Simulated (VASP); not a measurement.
**A VASP study of Al2O3 (Corundum) (LDA): structure first, properties next**

What structure and properties does LDA give Al2O3 (Corundum), and how near are they to the measured ones? The steps: full relaxation (LDA), second relaxation, density, ELF and potential (LDA), bands along the symmetry lines (LDA), total and projected DOS (LDA), zone-centre phonons (LDA), elastic tensor by finite strains (LDA), dielectric tensor and Born charges (LDA), independent-particle dielectric function (LDA), core-level energies (LDA), band structure (TB-mBJ) and bands along the symmetry lines (LDA), changed input. The start is a cell from a database of measured crystal structures.

Method: LDA; plane waves and PAW (Al, O), in the first sound run; inputs show where later runs differ, in VASP 6.6.1.

Experimental background.

For Al2O3, alpha (corundum) (calcined alumina raw powder, 98.9 mass% alpha phase), “Metal-Ceramic Beads Based on Niobium and Alumina Produced by Alginate Gelation” (2021, pmc:8509643) gives, by powder XRD, Rietveld refinement: lattice constant a (a of hexagonal cell) 4.7594 Å [Commercial calcined alumina powder containing 1.1 mass% beta-alumina; no uncertainty given]; lattice constant c (c of hexagonal cell) 12.9921 Å [Commercial calcined alumina powder containing 1.1 mass% beta-alumina; no uncertainty given].

For Al2O3, alpha (corundum) (high-purity reference sample), “Multi-petahertz electron interference in Cr:Al2O3 solid-state material” (2018, pmc:5906618) quotes earlier work: band gap (optical band gap of host from absorption) 8.7 eV [literature value quoted for a high-purity sample; optical absorption edge, temperature …].

For Al2O3, corundum (single-crystal c-plane substrate), “Raman Spectroscopy and Spectral Signatures of AlScN/Al2O3” (2022, pmc:9693301) gives, by micro-Raman, 532 nm: Raman mode (A1g) about 416.7 cm⁻¹.

“A Controllable and Highly Propagative Hybrid Surface Plasmon-Phonon Polariton in a CdZnO-based Two-Interface System” (2019, arxiv:1905.08660) reports for Al2O3, corundum, by infrared reflectance with oscillator fit (bare r-plane substrate): infrared mode (Eu(1) TO, planar mode) 385 cm⁻¹ [fit to r-plane substrate reflectance at 45° p-polarization; weak mode, TO-LO splitting …]; infrared mode (Eu(2) TO, planar mode) 440 cm⁻¹ [oscillator fit to r-plane substrate reflectance at 45° p-polarization]; infrared mode (Eu(3) TO, planar mode) 570 cm⁻¹ [oscillator fit to r-plane substrate reflectance at 45° p-polarization]; infrared mode (Eu(4) TO, planar mode) 633 cm⁻¹ [oscillator fit to r-plane substrate reflectance at 45° p-polarization].

## 1. Starting point

Before any relaxation, the start is as follows. It takes space group R-3c (No. 167, trigonal). Conventional cell: a = 4.760 Å, b = 4.760 Å, c = 12.996 Å, α = 90.00°, β = 90.00°, γ = 120.00°. Al has 6 O at 1.85 to 1.97 Å nearest. O has 4 Al at 1.85 to 1.97 Å nearest. Farther neighbours and most contacts between anions are not listed.

Coordinates:

```xyz
10
Lattice="2.3803 1.3742 4.3319 -2.3803 1.3742 4.3319 0.0000 -2.7485 4.3319" Properties=species:S:1:pos:R:3 pbc="T T T"
Al    0.0000    0.0000    4.5765
Al    0.0000    0.0000    1.9213
Al    0.0000    0.0000    8.4191
Al    0.0000    0.0000   11.0743
O    -0.9203    1.3742    7.5808
O    -0.7300   -1.4841    7.5808
O     1.6503    0.1099    7.5808
O     0.9203   -1.3742    5.4148
O     0.7300    1.4841    5.4148
O    -1.6503   -0.1099    5.4148
```

## 2. Full relaxation (LDA)

The start need not lie at this functional's minimum. ISIF = 3 frees volume, shape and positions, and EDIFFG sets the threshold on forces and stress at which the search stops. LDA, the lowest rung, knows the local density alone.

The input, INCAR:

```
SYSTEM = Al2O3
PREC = Accurate
ENCUT = 520
EDIFF = 1E-06
NELM = 100
ISMEAR = 0
SIGMA = 0.05
LREAL = .FALSE.
ALGO = Normal
GGA = CA
NBANDS = 34
LORBIT = 11
LWAVE = .FALSE.
LCHARG = .FALSE.
KPAR = 8
IBRION = 2
NSW = 60
ISIF = 3
EDIFFG = -0.01
```

The input, POSCAR:

```
Al2O3
1.0
    2.3802500000      1.3742379782      4.3318666667
   -2.3802500000      1.3742379782      4.3318666667
    0.0000000000     -2.7484759565      4.3318666667
Al O
4 6
Direct
    0.3521600000      0.3521600000      0.3521600000
    0.1478400000      0.1478400000      0.1478400000
    0.6478400000      0.6478400000      0.6478400000
    0.8521600000      0.8521600000      0.8521600000
    0.5566800000      0.9433200000      0.2500000000
    0.2500000000      0.5566800000      0.9433200000
    0.9433200000      0.2500000000      0.5566800000
    0.4433200000      0.0566800000      0.7500000000
    0.7500000000      0.4433200000      0.0566800000
    0.0566800000      0.7500000000      0.4433200000
```

The input, KPOINTS:

```
Automatic mesh
0
Gamma
6 6 6
0 0 0
```

The projector-augmented-wave data sets are Al and O (LDA family, release 64).

Run with:

```bash
> mpirun -np 8 vasp_std
```

Log:

```text
[banner, memory and clock lines left out]
running    8 mpi-ranks, on    1 nodes
 distrk:  each k-point on    1 cores,    8 groups
 distr:  one band on    1 cores,    1 groups

 POSCAR found type information on POSCAR AlO
 POSCAR found :  2 types and      10 ions
|                                                                             |
|           W    W    AA    RRRRR   N    N  II  N    N   GGGG   !!!           |
|           W    W   A  A   R    R  NN   N  II  NN   N  G    G  !!!           |
|           W    W  A    A  R    R  N N  N  II  N N  N  G       !!!           |
|           W WW W  AAAAAA  RRRRR   N  N N  II  N  N N  G  GGG   !            |
|           WW  WW  A    A  R   R   N   NN  II  N   NN  G    G                |
|           W    W  A    A  R    R  N    N  II  N    N   GGGG   !!!           |
|                                                                             |
|     For optimal performance we recommend to set                             |
|       NCORE = 2 up to number-of-cores-per-socket                            |
|     NCORE specifies how many cores store one orbital (NPAR=cpu/NCORE).      |
|     This setting can greatly improve the performance of VASP for DFT.       |
|     The default, NCORE=1 might be grossly inefficient on modern             |
|     multi-core architectures or massively parallel machines. Do your [...]  |
|     Unfortunately you need to use the default for GW and RPA                |
|     calculations (for HF NCORE is supported but not extensively tested      |
|     yet).                                                                   |
|                                                                             |

 LDA part: xc-table for (Slater(with rela. corr.)+CA(PZ))
 , standard interpolation
 POSCAR, INCAR and KPOINTS ok, starting setup
 FFT: planning ... GRIDC
 FFT: planning ... GRID_SOFT
 FFT: planning ... GRID
 WAVECAR not read
 entering main loop
       N       E                     dE             d eps       ncg     rms          rms(c)
DAV:   1     0.217483004445E+03    0.21748E+03   -0.25375E+04  2176   0.134E+03
DAV:   2    -0.791291604886E+02   -0.29661E+03   -0.28646E+03  2782   0.289E+02
DAV:   3    -0.913784030042E+02   -0.12249E+02   -0.12211E+02  2806   0.604E+01
DAV:   4    -0.914669795261E+02   -0.88577E-01   -0.88522E-01  2656   0.595E+00
DAV:   5    -0.914678466892E+02   -0.86716E-03   -0.86700E-03  2770   0.584E-01    0.175E+01
DAV:   6    -0.832753168042E+02    0.81925E+01   -0.30205E+01  2660   0.291E+01    0.627E+00
DAV:   7    -0.831703299081E+02    0.10499E+00   -0.82109E-01  2642   0.458E+00    0.319E+00
DAV:   8    -0.830901790932E+02    0.80151E-01   -0.75160E-02  2704   0.207E+00    0.734E-01
DAV:   9    -0.830833998024E+02    0.67793E-02   -0.12615E-02  2774   0.593E-01    0.268E-01
DAV:  10    -0.830834766806E+02   -0.76878E-04   -0.45817E-04  2600   0.134E-01    0.609E-02
DAV:  11    -0.830834542068E+02    0.22474E-04   -0.13695E-04  2670   0.686E-02    0.247E-02
DAV:  12    -0.830834544170E+02   -0.21027E-06   -0.39906E-06  2742   0.133E-02
   1 F= -.83083454E+02 E0= -.83083454E+02  d E =-.830835E+02
 curvature:   0.00 expect dE= 0.000E+00 dE for cont linesearch  0.000E+00
 trial: gam= 0.00000 g(F)=  0.505E-02 g(S)=  0.850E-01 ort = 0.000E+00 (trialstep = 0.100E+01)
 search vector abs. value=  0.900E-01
 bond charge predicted
       N       E                     dE             d eps       ncg     rms          rms(c)
DAV:   1    -0.834145664055E+02   -0.33111E+00   -0.80004E+00  2582   0.188E+01    0.430E+00
DAV:   2    -0.830929887679E+02    0.32158E+00   -0.12002E+00  2566   0.620E+00    0.722E-01
DAV:   3    -0.830886096108E+02    0.43792E-02   -0.36742E-02  2518   0.106E+00    0.273E-01
DAV:   4    -0.830864286591E+02    0.21810E-02   -0.30688E-03  2602   0.347E-01    0.111E-01
DAV:   5    -0.830862592948E+02    0.16936E-03   -0.59099E-04  2702   0.135E-01    0.206E-02
DAV:   6    -0.830862601948E+02   -0.89998E-06   -0.96754E-06  2518   0.201E-02
   2 F= -.83086260E+02 E0= -.83086260E+02  d E =-.280578E-02
[...]
3 F= -.83106893E+02 E0= -.83106893E+02  d E =-.234384E-01
[...]
4 F= -.83106888E+02 E0= -.83106888E+02  d E =-.234331E-01
[...]
5 F= -.83107156E+02 E0= -.83107156E+02  d E =-.268896E-03
 trial-energy change:   -0.000269  1 .order   -0.000268   -0.000655    0.000120
 step:   0.7660(harm=  0.7660)  dis= 0.00123  next Energy=   -83.107165 (dE=-0.277E-03)
 bond charge predicted
       N       E                     dE             d eps       ncg     rms          rms(c)
DAV:   1    -0.831071674452E+02   -0.10852E-04   -0.22315E-03  2200   0.288E-01    0.162E-02
DAV:   2    -0.831071676134E+02   -0.16822E-06   -0.55562E-05  2804   0.431E-02    0.927E-03
DAV:   3    -0.831071654054E+02    0.22080E-05   -0.21504E-06  1972   0.110E-02    0.345E-03
DAV:   4    -0.831071651945E+02    0.21094E-06   -0.11293E-06  1222   0.678E-03
   6 F= -.83107165E+02 E0= -.83107165E+02  d E =-.277645E-03
 curvature:  -0.39 expect dE=-0.155E-04 dE for cont linesearch -0.293E-07
 trial: gam=-0.01169 g(F)=  0.775E-05 g(S)=  0.318E-04 ort = 0.744E-05 (trialstep = 0.878E+00)
 search vector abs. value=  0.394E-04
 reached required accuracy - stopping structural energy minimisation
```

Wall time 23 s (8 MPI ranks of Intel Xeon 6975P-C (Granite Rapids), shared host); peak memory 2.1 GiB.

Lines that name or quote the potential files are left out of all logs, and their timing lines are given in words.

Parts of OUTCAR (step 2):

```text
ion  position               nearest neighbor table
   1  0.352  0.352  0.352-   9 1.85  10 1.85   8 1.85   7 1.97   5 1.97   6 1.97   2 2.66   3 2.79
                             3 2.79   3 2.79   2 3.22   2 3.22   2 3.22
   2  0.148  0.148  0.148-  10 1.85   9 1.85   8 1.85   6 1.97   5 1.97   7 1.97   1 2.66   4 2.79
                             4 2.79   4 2.79   1 3.22   1 3.22   1 3.22
   3  0.648  0.648  0.648-   6 1.85   7 1.85   5 1.85  10 1.97   8 1.97   9 1.97   4 2.66   1 2.79
                             1 2.79   1 2.79   4 3.22   4 3.22   4 3.22
   4  0.852  0.852  0.852-   7 1.85   6 1.85   5 1.85   9 1.97   8 1.97  10 1.97   3 2.66   2 2.79
                             2 2.79   2 2.79   3 3.22   3 3.22   3 3.22
   5  0.557  0.943  0.250-   3 1.85   4 1.85   1 1.97   2 1.97
   6  0.250  0.557  0.943-   3 1.85   4 1.85   2 1.97   1 1.97
   7  0.943  0.250  0.557-   4 1.85   3 1.85   1 1.97   2 1.97
   8  0.443  0.057  0.750-   1 1.85   2 1.85   3 1.97   4 1.97
   9  0.750  0.443  0.057-   1 1.85   2 1.85   4 1.97   3 1.97
  10  0.057  0.750  0.443-   2 1.85   1 1.85   3 1.97   4 1.97

  LATTYP: Found a trigonal (rhomboedric) cell.
 ALAT       =     5.1302230849
 COS(alpha) =     0.5694707703

 Subroutine GETGRP returns: Found 12 space group operations
 (whereof  6 operations were pure point group operations)

The static configuration has the point symmetry S_6 .
 The point group associated with its full space group is D_3d.

 Found     32 irreducible k-points:

   k-points           NKPTS =     32   k-points in BZ     NKDIM =     32   number of bands    NBANDS=     34

   dimension x,y,z NGX =    40 NGY =   40 NGZ =   40
   dimension x,y,z NGXF=    80 NGYF=   80 NGZF=   80

   ENCUT  =  520.0 eV  38.22 Ry    6.18 a.u.   9.54  9.54  9.54*2*pi/ulx,y,z

   NELECT =      48.0000    total number of electrons

 k-points in reciprocal lattice and weights: Automatic mesh
   0.00000000  0.00000000  0.00000000       0.005
   0.16666667  0.00000000  0.00000000       0.028
   0.33333333 -0.00000000 -0.00000000       0.028
   0.50000000 -0.00000000 -0.00000000       0.014
   0.16666667  0.16666667  0.00000000       0.028
   0.33333333  0.16666667 -0.00000000       0.056
   0.50000000  0.16666667  0.00000000       0.056
  -0.33333333  0.16666667  0.00000000       0.056
  -0.16666667  0.16666667  0.00000000       0.028
[...]
-0.33333333  0.50000000  0.33333333       0.028
   0.50000000  0.50000000  0.50000000       0.005

 average (electrostatic) potential at core
       1 -69.4268       2 -69.4268       3 -69.4268       4 -69.4268       5 -68.0269
       6 -68.0269       7 -68.0269       8 -68.0269       9 -68.0269      10 -68.0269

 E-fermi :   6.3295

 k-point     1 :       0.0000    0.0000    0.0000
  band No.  band energies     occupation
    ...
     20       5.5117      2.00000
     21       5.5117      2.00000
     22       5.9908      2.00000
     23       5.9908      2.00000
     24       6.0319      2.00000
     25      12.4361      0.00000
     26      15.0984      0.00000
     27      16.7908      0.00000
     28      17.5559      0.00000
     29      17.5559      0.00000
    ...

 k-point     2 :       0.1667    0.0000    0.0000
  band No.  band energies     occupation
    ...
     20       5.1371      2.00000
     21       5.3142      2.00000
     22       5.6779      2.00000
     23       5.9490      2.00000
     24       5.9796      2.00000
     25      13.0516      0.00000
     26      15.6090      0.00000
     27      16.3642      0.00000
     28      17.1131      0.00000
     29      17.3005      0.00000
    ...

 k-point     3 :       0.3333   -0.0000   -0.0000
  band No.  band energies     occupation
    ...
     20       4.6448      2.00000
     21       5.1509      2.00000
     22       5.4666      2.00000
     23       5.7938      2.00000
     24       5.8390      2.00000
     25      14.3307      0.00000
     26      15.8370      0.00000
     27      16.1002      0.00000
     28      16.5999      0.00000
     29      16.8703      0.00000
    ...

  Total        0.0526049      0.0526049      0.0323691      0.0000000     -0.0000000     -0.0000000
  in kB        1.0096551      1.0096551      0.6212659      0.0000000     -0.0000000     -0.0000000
  external PRESSURE =       0.8801920 kB  Pullay stress =       0.0000000 kB

  energy-cutoff  :      520.00
  volume of cell :       83.48
      direct lattice vectors                 reciprocal lattice vectors
     2.367062006  1.366623886  4.300848642     0.211232320  0.121955037  0.077504084
    -2.367062006  1.366623886  4.300848642    -0.211232320  0.121955037  0.077504084
    -0.000000000 -2.733247773  4.300848642     0.000000000 -0.243910074  0.077504084

 POSITION                                       TOTAL-FORCE (eV/Angst)
 -----------------------------------------------------------------------------------
     -0.00000     -0.00000      4.54129         0.000000     -0.000000      0.006304
     -0.00000     -0.00000      1.90999         0.000000      0.000000     -0.006304
     -0.00000     -0.00000      8.36126         0.000000      0.000000     -0.006304
     -0.00000     -0.00000     10.99256         0.000000     -0.000000      0.006304
     -0.91953      1.36662      7.52649        -0.000524      0.000000     -0.000000
     -0.72377     -1.47965      7.52649         0.000262     -0.000454     -0.000000
      1.64330      0.11302      7.52649         0.000262      0.000454      0.000000
      0.91953     -1.36662      5.37606         0.000524      0.000000      0.000000
      0.72377      1.47965      5.37606        -0.000262      0.000454      0.000000
     -1.64330     -0.11302      5.37606        -0.000262     -0.000454     -0.000000
 -----------------------------------------------------------------------------------
    total drift:                               -0.000000     -0.000000      0.000000

  FREE ENERGIE OF THE ION-ELECTRON SYSTEM (eV)
  ---------------------------------------------------
  free  energy   TOTEN  =       -83.1071651945 eV

  energy  without entropy=      -83.1071651945  energy(sigma->0) =      -83.10716519

 reached required accuracy - stopping structural energy minimisation

 total charge
# of ion       s       p       d       tot
------------------------------------------
    1        0.321   0.425   0.000   0.746
    2        0.321   0.425   0.000   0.746
    3        0.321   0.425   0.000   0.746
    4        0.321   0.425   0.000   0.746
    5        1.536   3.637   0.000   5.173
    6        1.536   3.637   0.000   5.173
    7        1.536   3.637   0.000   5.173
    8        1.536   3.637   0.000   5.173
    9        1.536   3.637   0.000   5.173
   10        1.536   3.637   0.000   5.173
--------------------------------------------------
tot         10.501  23.520   0.000  34.022

[... 3 further parts left out ...]
```

The gap is read on the k-mesh alone, so it is an upper bound where the band edges lie off the mesh. The run keeps the 12 symmetry operations of its start, so it cannot find a distortion of lower symmetry.

The steps of the relaxation:

| step | energy less that of the first step (eV) | largest force (eV/Å) | pressure (GPa) | volume (Å³) |
| --- | --- | --- | --- | --- |
| 1 | 0.0000 | 0.1234 | -4.56 | 85.02 |
| 2 | -0.0028 | 0.0638 | 4.70 | 82.07 |
| 3 | -0.0234 | 0.0321 | 0.06 | 83.48 |
| 4 | -0.0234 | 0.0301 | 0.17 | 83.45 |
| 5 | -0.0237 | 0.0125 | 0.07 | 83.48 |
| 6 | -0.0237 | 0.0063 | 0.09 | 83.48 |

| conventional cell, symmetrised | before | after | change |
| --- | --- | --- | --- |
| a (Å) | 4.760 | 4.734 | -0.6 % |
| b (Å) | 4.760 | 4.734 | -0.6 % |
| c (Å) | 12.996 | 12.903 | -0.7 % |
| volume (Å³/atom) | 8.50 | 8.35 | -1.8 % |

The relaxed structure:

```xyz
10
Lattice="2.3671 1.3666 4.3008 -2.3671 1.3666 4.3008 0.0000 -2.7332 4.3008" Properties=species:S:1:pos:R:3 pbc="T T T"
Al    0.0000    0.0000    4.5413
Al    0.0000    0.0000    1.9100
Al    0.0000    0.0000    8.3613
Al    0.0000    0.0000   10.9926
O    -0.9195    1.3666    7.5265
O    -0.7238   -1.4796    7.5265
O     1.6433    0.1130    7.5265
O     0.9195   -1.3666    5.3761
O     0.7238    1.4796    5.3761
O    -1.6433   -0.1130    5.3761
```

Numbers from this step:

| Item | Value |
| --- | --- |
| electrons | 48 |
| bands | 34 |
| irreducible k-points | 32 |
| symmetry operations | 12 |
| free energy (TOTEN) | -83.1072 eV |
| Fermi energy | 6.330 eV |
| pressure | 0.08802 GPa |
| metallic | no |
| valence top at k | 0, 0, 0 |
| conduction bottom at k | 0, 0, 0 |
| least direct gap at k | 0, 0, 0 |
| SCF cycles over all ionic steps | 36 |
| gap on the k-mesh | 6.404 eV |
| least direct gap on the k-mesh | 6.404 eV |

It ends with a largest force of 0.006 eV/Å and a pressure of 0.09 GPa. The volume lies -1.8 % from that of the database's start, which holds the thermal and zero-point expansion of its experiment.

(Part 1 of 10 ends here.)

[Lines on the potential files, build, host, timing and source positions are cut from VASP's logs without a mark.]

[Logs are printed without paths, hosts, clocks, repeated set-up lines and the standing remarks that a program may print on its own settings, such as how far it seeks lower states.]

[Hosts, paths, dates, database ids (printed as entryN), source tags and the programs' standing remarks are cut or masked in the printed files.]

[A measured line is paired with the nearest computed mode of its activity, which favours agreement.]
